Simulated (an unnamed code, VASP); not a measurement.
## PtS2 in two plane-wave programs

Aim: how closely do two programs agree when they are given the same cell, functional and k mesh? The cell is taken from a series of runs on this material, whose earlier steps may have relaxed, scaled, displaced or heated it; both programs get it as it stands.

Method: plane waves, with VASP 6.6.1 beside it; PBE, in the unnamed code.

## Step 1: Set-up

The cell holds 3 atoms: 1 Pt and 2 S. Cell: a = 3.485 Å, b = 3.617 Å, c = 30.000 Å, α = 90.0°, β = 90.0°, γ = 118.8°. Vacuum lies along c.

## Step 2: VASP: zone-centre phonons, PBE, pair 1

Second derivatives magnify differences that forces hide, and they need a tight electronic threshold.

Lines of VASP's logs that name or quote its potential files are left out.

Input file INCAR:

```
SYSTEM = PtS2
PREC = Accurate
ENCUT = 500
EDIFF = 1E-08
NELM = 120
ISMEAR = 1
SIGMA = 0.2
LREAL = .FALSE.
ALGO = Normal
GGA = PE
NBANDS = 17
LASPH = .TRUE.
LORBIT = 11
LWAVE = .FALSE.
LCHARG = .FALSE.
ISIF = 2
LDIPOL = .TRUE.
IDIPOL = 3
DIPOL = 0.5 0.5 0.333
LVHAR = .TRUE.
IBRION = 8
GGA_COMPAT = .FALSE.
NELMDL = -8
KPAR = 2
```

Input file POSCAR:

```
PtS2
1.0
    3.4852388710      0.0000000000      0.0000000000
   -1.7426194355      3.1692206705      0.0000000000
    0.0000000000      0.0000000000     30.0000000000
Pt S
1 2
Direct
    0.3502158635      0.7004317270      0.3333333333
    0.6582254016      0.3164508032      0.3776878767
    0.6582254016      0.3164508032      0.2889787899
```

Input file KPOINTS:

```
Automatic mesh
0
Gamma
15 15 1
0 0 0
```

The projector-augmented-wave data sets are Pt and S (PBE family, release 64).

Run with:

```
mpirun -np 2 vasp_std
```

Numbers of over 12 decimals in the logs are rounded to 6 here.

Output:

```text
[banner, memory and clock lines left out]
running    2 mpi-ranks, on    1 nodes
 distrk:  each k-point on    1 cores,    2 groups
 distr:  one band on    1 cores,    1 groups

 POSCAR found type information on POSCAR PtS
 POSCAR found :  2 types and       3 ions
 LDA part: xc-table for (Slater+PW92), standard interpolation
 POSCAR, INCAR and KPOINTS ok, starting setup
 FFT: planning ... GRIDC
 FFT: planning ... GRID_SOFT
 FFT: planning ... GRID
 WAVECAR not read
 entering main loop
       N       E                     dE             d eps       ncg     rms          rms(c)
DAV:   1     0.175028696684E+03    0.17503E+03   -0.68089E+03  2176   0.882E+02
DAV:   2     0.636234555709E+01   -0.16867E+03   -0.15975E+03  3667   0.163E+02
DAV:   3    -0.142450180148E+02   -0.20607E+02   -0.20301E+02  2766   0.713E+01
DAV:   4    -0.146733194836E+02   -0.42830E+00   -0.42306E+00  2907   0.121E+01
DAV:   5    -0.146834202186E+02   -0.10101E-01   -0.10069E-01  3084   0.180E+00
DAV:   6    -0.146837444122E+02   -0.32419E-03   -0.32418E-03  3278   0.312E-01
DAV:   7    -0.146837511985E+02   -0.67863E-05   -0.67859E-05  3156   0.352E-02
DAV:   8    -0.146837515434E+02   -0.34488E-06   -0.34487E-06  3350   0.645E-03    0.172E+01
DAV:   9    -0.141607580351E+02    0.52299E+00   -0.11776E+01  3026   0.235E+01    0.135E+01
DAV:  10    -0.137779483878E+02    0.38281E+00   -0.36801E+00  2752   0.179E+01    0.521E+00
DAV:  11    -0.136654539242E+02    0.11249E+00   -0.38023E-01  2792   0.478E+00    0.774E-01
DAV:  12    -0.136583004486E+02    0.71535E-02   -0.41845E-02  2863   0.153E+00    0.241E-01
DAV:  13    -0.136584779021E+02   -0.17745E-03   -0.28688E-03  2885   0.362E-01    0.122E-01
DAV:  14    -0.136584686374E+02    0.92647E-05   -0.37122E-04  2912   0.168E-01    0.700E-02
[...]
DAV:  23    -0.136584851336E+02   -0.19244E-05   -0.80108E-08  2050   0.817E-04    0.265E-04
DAV:  24    -0.136584859704E+02   -0.83679E-06   -0.11230E-08  2400   0.327E-04    0.964E-05
DAV:  25    -0.136584866445E+02   -0.67413E-06   -0.18359E-08  2287   0.300E-04    0.126E-04
DAV:  26    -0.136584868004E+02   -0.15588E-06   -0.10183E-09  2477   0.106E-04    0.333E-05
DAV:  27    -0.136584869773E+02   -0.17683E-06   -0.23842E-09  2259   0.125E-04    0.581E-05
DAV:  28    -0.136584870506E+02   -0.73336E-07   -0.24815E-10  2289   0.542E-05    0.315E-05
DAV:  29    -0.136584870879E+02   -0.37360E-07   -0.18785E-11  2293   0.524E-05    0.281E-05
DAV:  30    -0.136584870979E+02   -0.99581E-08    0.17424E-10  1946   0.259E-05
   1 F= -.13658487E+02 E0= -.13658144E+02  d E =-.103039E-02
 Linear response reoptimize wavefunctions to high precision
DAV:   1    -0.136584871015E+02   -0.36118E-08    0.23477E-10  2164   0.143E-05
DAV:   2    -0.136584871015E+02   -0.29104E-10    0.25413E-10  2208   0.344E-06
 Linear response DOF=           6
 Linear response progress:
  Degree of freedom:   1/  6
       N       E                     dE             d eps       ncg     rms          rms(c)
RMM:   1    -0.257211078184E+00   -0.25721E+00   -0.28718E-01  6909   0.330E+00
RMM:   2    -0.251444184196E+00    0.57669E-02   -0.79344E-03  6012   0.519E-01    0.206E-01
RMM:   3    -0.251268385971E+00    0.17580E-03   -0.56041E-04  5957   0.138E-01    0.124E-01
RMM:   4    -0.251800921594E+00   -0.53254E-03   -0.77353E-04  6358   0.151E-01    0.290E-02
RMM:   5    -0.251778406407E+00    0.22515E-04   -0.55460E-05  6244   0.463E-02    0.880E-03
RMM:   6    -0.251781071940E+00   -0.26655E-05   -0.26724E-06  6617   0.105E-02    0.209E-03
RMM:   7    -0.251772246172E+00    0.88258E-05   -0.54607E-07  6766   0.424E-03    0.109E-03
RMM:   8    -0.251762158028E+00    0.10088E-04   -0.13910E-07  6795   0.195E-03    0.659E-04
RMM:   9    -0.251757262426E+00    0.48956E-05   -0.33721E-08  6601   0.101E-03    0.135E-04
RMM:  10    -0.251755875703E+00    0.13867E-05   -0.10340E-08  6961   0.290E-04    0.310E-05
RMM:  11    -0.251755993686E+00   -0.11798E-06   -0.11646E-08  7076   0.106E-04    0.223E-05
RMM:  12    -0.251756206438E+00   -0.21275E-06    0.86537E-09  6919   0.566E-05    0.723E-06
RMM:  13    -0.251756269087E+00   -0.62649E-07    0.10747E-08  7141   0.369E-05    0.313E-06
RMM:  14    -0.251756297926E+00   -0.28839E-07   -0.87092E-09  6954   0.337E-05    0.809E-07
[...]
RMM:   4    -0.249865626758E+00   -0.34332E-03   -0.46816E-04  3755   0.126E-01    0.748E-02
RMM:   5    -0.250145555595E+00   -0.27993E-03   -0.17208E-04  3702   0.737E-02    0.157E-02
RMM:   6    -0.250084038147E+00    0.61517E-04   -0.14314E-05  3721   0.227E-02    0.555E-03
RMM:   7    -0.250069493592E+00    0.14545E-04   -0.18946E-06  3896   0.807E-03    0.137E-03
RMM:   8    -0.250064188322E+00    0.53053E-05   -0.35475E-07  3828   0.346E-03    0.633E-04
RMM:   9    -0.250058072987E+00    0.61153E-05   -0.18319E-08  3849   0.866E-04    0.218E-04
RMM:  10    -0.250057013608E+00    0.10594E-05    0.22158E-10  3882   0.366E-04    0.134E-04
RMM:  11    -0.250056529809E+00    0.48380E-06   -0.91535E-09  3962   0.303E-04    0.869E-05
RMM:  12    -0.250056510949E+00    0.18860E-07   -0.47565E-08  3924   0.237E-04    0.426E-05
RMM:  13    -0.250056733520E+00   -0.22257E-06    0.20191E-08  4099   0.197E-04    0.255E-05
RMM:  14    -0.250056688593E+00    0.44928E-07   -0.15820E-08  4142   0.107E-04    0.158E-05
[...]
RMM:  14    -0.277174895822E+00   -0.39449E-05    0.10007E-06  4210   0.118E-03    0.173E-04
[...]
RMM:  20    -0.277166804048E+00    0.25309E-06   -0.60916E-08  4029   0.628E-05    0.392E-06
RMM:  21    -0.277166746254E+00    0.57794E-07   -0.32348E-08  3976   0.492E-05    0.141E-06
RMM:  22    -0.277166767599E+00   -0.21345E-07   -0.35677E-08  3837   0.331E-05    0.126E-06
RMM:  23    -0.277166818525E+00   -0.50926E-07    0.50148E-09  3819   0.331E-05    0.746E-07
RMM:  24    -0.277166840561E+00   -0.22036E-07   -0.10350E-08  3750   0.301E-05    0.727E-07
RMM:  25    -0.277166884285E+00   -0.43724E-07    0.13729E-09  3797   0.301E-05    0.517E-07
RMM:  26    -0.277166902076E+00   -0.17791E-07   -0.83551E-09  3675   0.297E-05    0.119E-07
RMM:  27    -0.277166905666E+00   -0.35897E-08    0.95568E-10  3479   0.294E-05    0.743E-08
 first order change of Fermi-energy   0.99252E-01
 force on displaced ion       1 direction 3 :   0.000   0.002  -0.283
 Linear response progress:
  Degree of freedom:   4/  6
       N       E                     dE             d eps       ncg     rms          rms(c)
RMM:   1    -0.985073765080E-01   -0.98507E-01    0.29112E-04  9317   0.200E+00
RMM:   2    -0.963720144598E-01    0.21354E-02   -0.28987E-03  6272   0.323E-01    0.112E-01
RMM:   3    -0.964058202622E-01   -0.33806E-04   -0.11473E-04  6221   0.666E-02    0.615E-02
RMM:   4    -0.965401211723E-01   -0.13430E-03   -0.24164E-05  6656   0.313E-02    0.110E-02
RMM:   5    -0.965643424347E-01   -0.24221E-04   -0.46148E-06  6924   0.933E-03    0.751E-03
RMM:   6    -0.965630447983E-01    0.12976E-05   -0.76722E-07  6851   0.539E-03    0.310E-03
RMM:   7    -0.965591421012E-01    0.39027E-05   -0.69095E-08  6832   0.248E-03    0.727E-04
RMM:   8    -0.965602070696E-01   -0.10650E-05   -0.49148E-08  6983   0.690E-04    0.430E-04
RMM:   9    -0.965608831383E-01   -0.67607E-06    0.26015E-08  6817   0.395E-04    0.160E-04
RMM:  10    -0.965608514043E-01    0.31734E-07    0.11699E-08  7093   0.153E-04    0.394E-05
RMM:  11    -0.965607681793E-01    0.83225E-07   -0.21559E-08  7038   0.847E-05    0.915E-06
RMM:  12    -0.965607854945E-01   -0.17315E-07   -0.10238E-07  7322   0.475E-05    0.449E-06
RMM:  13    -0.965608017774E-01   -0.16283E-07   -0.20587E-08  6983   0.420E-05    0.139E-06
RMM:  14    -0.965608029512E-01   -0.11737E-08   -0.25920E-08  7088   0.386E-05    0.737E-07
 first order change of Fermi-energy   0.13216E-02
 force on displaced ion       2 direction 1 :  -0.856  -0.007   0.004
 Linear response progress:
  Degree of freedom:   5/  6
       N       E                     dE             d eps       ncg     rms          rms(c)
RMM:   1    -0.100190155095E+00   -0.10019E+00    0.14077E-02  5304   0.204E+00
RMM:   2    -0.977888899530E-01    0.24013E-02   -0.32253E-03  3585   0.339E-01    0.155E-01
RMM:   3    -0.979369195381E-01   -0.14803E-03   -0.30681E-04  3881   0.928E-02    0.942E-02
RMM:   4    -0.981211005229E-01   -0.18418E-03   -0.41082E-04  3950   0.823E-02    0.911E-02
RMM:   5    -0.980286101869E-01    0.92490E-04   -0.15989E-04  3925   0.530E-02    0.165E-02
RMM:   6    -0.980364423303E-01   -0.78321E-05   -0.73672E-06  3869   0.174E-02    0.675E-03
RMM:   7    -0.980257071514E-01    0.10735E-04   -0.92419E-07  3868   0.678E-03    0.184E-03
RMM:   8    -0.980235066130E-01    0.22005E-05   -0.15300E-07  3898   0.158E-03    0.819E-04
RMM:   9    -0.980257942366E-01   -0.22876E-05   -0.14228E-07  3895   0.774E-04    0.198E-04
RMM:  10    -0.980258124557E-01   -0.18219E-07   -0.13054E-07  3994   0.224E-04    0.112E-04
RMM:  11    -0.980255087522E-01    0.30370E-06   -0.10088E-07  3964   0.223E-04    0.487E-05
RMM:  12    -0.980256175524E-01   -0.10880E-06   -0.15025E-08  4116   0.852E-05    0.338E-05
RMM:  13    -0.980256450867E-01   -0.27534E-07    0.65375E-08  4017   0.188E-04    0.203E-05
RMM:  14    -0.980256451212E-01   -0.34487E-10    0.21213E-07  4176   0.700E-05    0.121E-05
RMM:  15    -0.980256127254E-01    0.32396E-07    0.26096E-08  4142   0.686E-05    0.599E-06
RMM:  16    -0.980256076303E-01    0.50951E-08    0.46083E-08  4195   0.510E-05    0.387E-06
 first order change of Fermi-energy   0.53889E+00
 force on displaced ion       2 direction 2 :  -0.000  -3.498  -1.852
 Linear response progress:
  Degree of freedom:   6/  6
       N       E                     dE             d eps       ncg     rms          rms(c)
RMM:   1    -0.142836595860E+00   -0.14284E+00    0.34572E-02  5751   0.204E+00
RMM:   2    -0.136867569929E+00    0.59690E-02   -0.54083E-03  3795   0.478E-01    0.420E-01
RMM:   3    -0.145677659274E+00   -0.88101E-02   -0.28578E-02  4161   0.594E-01    0.661E-01
RMM:   4    -0.131815592762E+00    0.13862E-01   -0.79838E-03  3947   0.363E-01    0.146E-01
RMM:   5    -0.131800915170E+00    0.14678E-04   -0.40900E-04  3857   0.101E-01    0.554E-02
RMM:   6    -0.131936965684E+00   -0.13605E-03   -0.53895E-05  3852   0.411E-02    0.238E-02
RMM:   7    -0.132008972653E+00   -0.72007E-04   -0.20262E-05  3787   0.260E-02    0.129E-02
RMM:   8    -0.132066530666E+00   -0.57558E-04   -0.27199E-06  3912   0.789E-03    0.302E-03
RMM:   9    -0.132105335159E+00   -0.38804E-04   -0.13462E-06  3914   0.412E-03    0.146E-03
RMM:  10    -0.132141221135E+00   -0.35886E-04   -0.10727E-06  3959   0.279E-03    0.729E-04
RMM:  11    -0.132177570477E+00   -0.36349E-04   -0.15703E-06  3905   0.230E-03    0.316E-04
RMM:  12    -0.132183928337E+00   -0.63579E-05   -0.24628E-06  4102   0.977E-04    0.206E-04
RMM:  13    -0.132189873596E+00   -0.59453E-05   -0.28733E-06  4063   0.933E-04    0.102E-04
RMM:  14    -0.132190217717E+00   -0.34412E-06   -0.68944E-07  4156   0.490E-04    0.618E-05
RMM:  15    -0.132189802210E+00    0.41551E-06   -0.13705E-06  4202   0.372E-04    0.395E-05
RMM:  16    -0.132188382929E+00    0.14193E-05    0.28148E-08  4185   0.236E-04    0.231E-05
RMM:  17    -0.132187331153E+00    0.10518E-05   -0.51642E-07  4183   0.159E-04    0.127E-05
RMM:  18    -0.132186701646E+00    0.62951E-06   -0.14340E-07  4128   0.998E-05    0.655E-06
RMM:  19    -0.132186391345E+00    0.31030E-06   -0.32464E-08  4102   0.757E-05    0.319E-06
RMM:  20    -0.132186352684E+00    0.38660E-07    0.53208E-08  3995   0.549E-05    0.236E-06
RMM:  21    -0.132186351896E+00    0.78844E-09    0.46339E-08  3846   0.435E-05    0.900E-07
 first order change of Fermi-energy  -0.10867E+01
 force on displaced ion       2 direction 3 :   0.000  -1.713  -6.134
 Linear response finished
```

From OUTCAR (step 2):

```text
ion  position               nearest neighbor table
   1  0.350  0.700  0.333-   3 2.36   2 2.36   3 2.51   3 2.51   2 2.51   2 2.51
   2  0.658  0.316  0.378-   1 2.36   1 2.51   1 2.51   3 2.66
   3  0.658  0.316  0.289-   1 2.36   1 2.51   1 2.51   2 2.66

  LATTYP: Found a base centered orthorhombic cell.
 ALAT       =     3.4852388710
 B/A-ratio  =     1.8186533479
 C/A-ratio  =     8.6077313809

 Subroutine GETGRP returns: Found  4 space group operations
 (whereof  2 operations were pure point group operations)

The static configuration has the point symmetry C_1h.
 The point group associated with its full space group is C_2v.

 Found     64 irreducible k-points:

   k-points           NKPTS =     64   k-points in BZ     NKDIM =     64   number of bands    NBANDS=     17

   dimension x,y,z NGX =    28 NGY =   28 NGZ =  224
   dimension x,y,z NGXF=    56 NGYF=   56 NGZF=  448

   ENCUT  =  500.0 eV  36.75 Ry    6.06 a.u.   6.35  6.59 54.70*2*pi/ulx,y,z

   NELECT =      22.0000    total number of electrons

 k-points in reciprocal lattice and weights: Automatic mesh
   0.00000000  0.00000000  0.00000000       0.004
   0.06666667  0.00000000  0.00000000       0.018
   0.13333333 -0.00000000  0.00000000       0.018
   0.20000000 -0.00000000  0.00000000       0.018
   0.26666667 -0.00000000  0.00000000       0.018
   0.33333333 -0.00000000  0.00000000       0.018
   0.40000000  0.00000000  0.00000000       0.018
   0.46666667  0.00000000  0.00000000       0.018
   0.00000000  0.06666667  0.00000000       0.009
[...]
0.00000000  0.46666667  0.00000000       0.009
   0.06666667  0.46666667  0.00000000       0.009

 dipolmoment           0.000000      0.000000      0.000000 electrons x Angstroem

 average (electrostatic) potential at core
       1 -77.8231       2 -95.7185       3 -95.7185

  Total       -1.0619831     -0.6260437     -0.1532484      0.0000000      0.0000000      0.0000000
  in kB       -5.1347809     -3.0269756     -0.7409696      0.0000000      0.0000000      0.0000000
  external PRESSURE =      -2.9675754 kB  Pullay stress =       0.0000000 kB

  energy-cutoff  :      500.00
  volume of cell :      331.36
      direct lattice vectors                 reciprocal lattice vectors
     3.485238871  0.000000000  0.000000000     0.286924379  0.157767493  0.000000000
    -1.742619435  3.169220671  0.000000000     0.000000000  0.315534986  0.000000000
     0.000000000  0.000000000 30.000000000     0.000000000  0.000000000  0.033333333

 POSITION                                       TOTAL-FORCE (eV/Angst)
 -----------------------------------------------------------------------------------
     -0.00000      2.21982     10.00000         0.000000      0.008084      0.000000
      1.74262      1.00290     11.33064        -0.000000     -0.004042     -0.047360
      1.74262      1.00290      8.66936        -0.000000     -0.004042      0.047360
 -----------------------------------------------------------------------------------
    total drift:                                0.000000     -0.000140      0.000043

 Eigenvectors and eigenvalues of the dynamical matrix
 ----------------------------------------------------

   1 f  =    8.820736 THz    55.422320 2PiTHz  294.228087 cm-1    36.479617 meV
             X         Y         Z           dx          dy          dz
     -0.000000  2.219823 10.000000     0.000000    0.109979   -0.000000
      1.742619  1.002902 11.330636    -0.000000   -0.135400   -0.689652
      1.742619  1.002902  8.669364     0.000000   -0.135400    0.689652

   2 f  =    6.622717 THz    41.611761 2PiTHz  220.910074 cm-1    27.389346 meV
             X         Y         Z           dx          dy          dz
     -0.000000  2.219823 10.000000     0.000000   -0.000000    0.281639
      1.742619  1.002902 11.330636    -0.000000   -0.520451   -0.435282
      1.742619  1.002902  8.669364     0.000000    0.520451   -0.435282

   3 f  =    6.245420 THz    39.241133 2PiTHz  208.324799 cm-1    25.828972 meV
             X         Y         Z           dx          dy          dz
     -0.000000  2.219823 10.000000     0.000000   -0.484868   -0.000000
      1.742619  1.002902 11.330636     0.000000    0.598390   -0.156143
      1.742619  1.002902  8.669364    -0.000000    0.598390    0.156143

   4 f  =    3.829318 THz    24.060315 2PiTHz  127.732302 cm-1    15.836780 meV
             X         Y         Z           dx          dy          dz
     -0.000000  2.219823 10.000000    -0.000000   -0.000000   -0.000000
      1.742619  1.002902 11.330636    -0.707107   -0.000000    0.000000
      1.742619  1.002902  8.669364     0.707107    0.000000    0.000000

   5 f  =    1.589814 THz     9.989098 2PiTHz   53.030497 cm-1     6.574941 meV
             X         Y         Z           dx          dy          dz
     -0.000000  2.219823 10.000000     0.000000    0.000000    0.524144
      1.742619  1.002902 11.330636     0.000000   -0.296534    0.524123
      1.742619  1.002902  8.669364     0.000000    0.296534    0.524123

   6 f  =    0.008455 THz     0.053124 2PiTHz    0.282026 cm-1     0.034967 meV
             X         Y         Z           dx          dy          dz
     -0.000000  2.219823 10.000000     0.864646   -0.000000   -0.000000
      1.742619  1.002902 11.330636     0.355237   -0.000000   -0.000000
      1.742619  1.002902  8.669364     0.355237   -0.000000    0.000000

   7 f/i=    0.002350 THz     0.014769 2PiTHz    0.078404 cm-1     0.009721 meV
             X         Y         Z           dx          dy          dz
     -0.000000  2.219823 10.000000    -0.000000   -0.867645    0.000000
      1.742619  1.002902 11.330636    -0.000000   -0.351563   -0.000159
      1.742619  1.002902  8.669364    -0.000000   -0.351563    0.000159

   8 f/i=    1.471291 THz     9.244396 2PiTHz   49.076996 cm-1     6.084769 meV
             X         Y         Z           dx          dy          dz
     -0.000000  2.219823 10.000000     0.502382   -0.000000    0.000000
      1.742619  1.002902 11.330636    -0.611397   -0.000000   -0.000000
      1.742619  1.002902  8.669364    -0.611397   -0.000000   -0.000000

   9 f/i=    2.431628 THz    15.278372 2PiTHz   81.110393 cm-1    10.056403 meV
             X         Y         Z           dx          dy          dz
     -0.000000  2.219823 10.000000     0.000000   -0.000000   -0.803712
      1.742619  1.002902 11.330636    -0.000000   -0.375764    0.189276
      1.742619  1.002902  8.669364    -0.000000    0.375764    0.189276

 ELASTIC MODULI CONTR FROM IONIC RELAXATION (kBar)
 Direction    XX          YY          ZZ          XY          YZ          ZX
 --------------------------------------------------------------------------------
 XX        -142.6110    -85.0810   -130.5607     -0.0000      0.0000     -0.0000
 YY         -85.0810   -292.0301   -195.1591     -0.0000      0.0000      0.0000
 ZZ        -130.5607   -195.1591   -176.5251     -0.0000      0.0000      0.0000
 XY          -0.0000     -0.0000     -0.0000      0.0000     -0.0000     -0.0000
 YZ           0.0000      0.0000      0.0000     -0.0000    -73.8760      0.0000
 ZX          -0.0000      0.0000      0.0000     -0.0000      0.0000    -26.9085
 --------------------------------------------------------------------------------

 vacuum level on the upper side and lower side of the slab         2.000         2.000
```

Energies printed during the response cycles are not total energies of the cell.

## A fault in the set-up: the dipole correction in a response run

The input of VASP's phonon run in step 2 combines linear response (IBRION = 8) with the dipole correction (LDIPOL). VASP doesn't warn of that, but in this version the combination can spoil the modes that move atoms along the normal. The modes show it: a free slab can be moved in any direction at no cost, so three of them must be zero, yet only two lie within 10 cm⁻¹ of zero.

The rerun leaves the dipole correction out. Changes to INCAR:

```diff
-LDIPOL = .TRUE.
-IDIPOL = 3
-DIPOL = 0.5 0.5 0.333
-LVHAR = .TRUE.
-KPAR = 2
+KPAR = 16
```

KPAR shares the k points among the ranks. The runs side by side:

| run | LDIPOL |
| --- | --- |
| first run | on |
| rerun | off |
| finite displacements | on |

The modes in cm⁻¹, with imaginary ones negative and each column sorted, so that a row need not be the same vibration throughout:

| no. | first run | rerun | finite displacements |
| --- | --- | --- | --- |
| 1 | -81.1 | -92.2 | -116.9 |
| 2 | -49.1 | -49.1 | -49.0 |
| 3 | -0.1 | -0.1 | -0.1 |
| 4 | 0.3 | 0.1 | 0.1 |
| 5 | 53.0 | 0.3 | 0.3 |
| 6 | 127.7 | 127.7 | 125.9 |
| 7 | 208.3 | 208.3 | 208.2 |
| 8 | 220.9 | 214.5 | 213.3 |
| 9 | 294.2 | 293.9 | 293.8 |

Finite displacements (IBRION = 6) are an independent check, and do work with the dipole correction. Row by row, the rerun and that check differ most at no. 1 (-92.2 against -116.9 cm⁻¹). Where the two methods differ, the frequency stays in doubt. The first run was on 2 MPI ranks of AMD EPYC 7R43 (Zen 3), shared host. The new runs used another build of VASP 6.6.1, on 16 MPI ranks of AMD EPYC (Zen 4) in a virtual machine, shared host.

Row by row, the first run and the rerun differ most at no. 1 (-81.1 against -92.2 cm⁻¹), no. 5 (53.0 against 0.3 cm⁻¹) and no. 8 (220.9 against 214.5 cm⁻¹). The new values replace the first ones. The other numbers above are still those of the first settings.

(Part 1 of 2 ends here.)

[Lines on the potential files, build, host, timing and source positions are cut from VASP's logs without a mark.]

[Logs are printed without paths, hosts, clocks, repeated set-up lines and the standing remarks that a program may print on its own settings, such as how far it seeks lower states.]

[Hosts, paths, dates, database ids (printed as entryN), source tags and the programs' standing remarks are cut or masked in the printed files.]

[VASP runs that did not converge can be left out without a line of their own.]
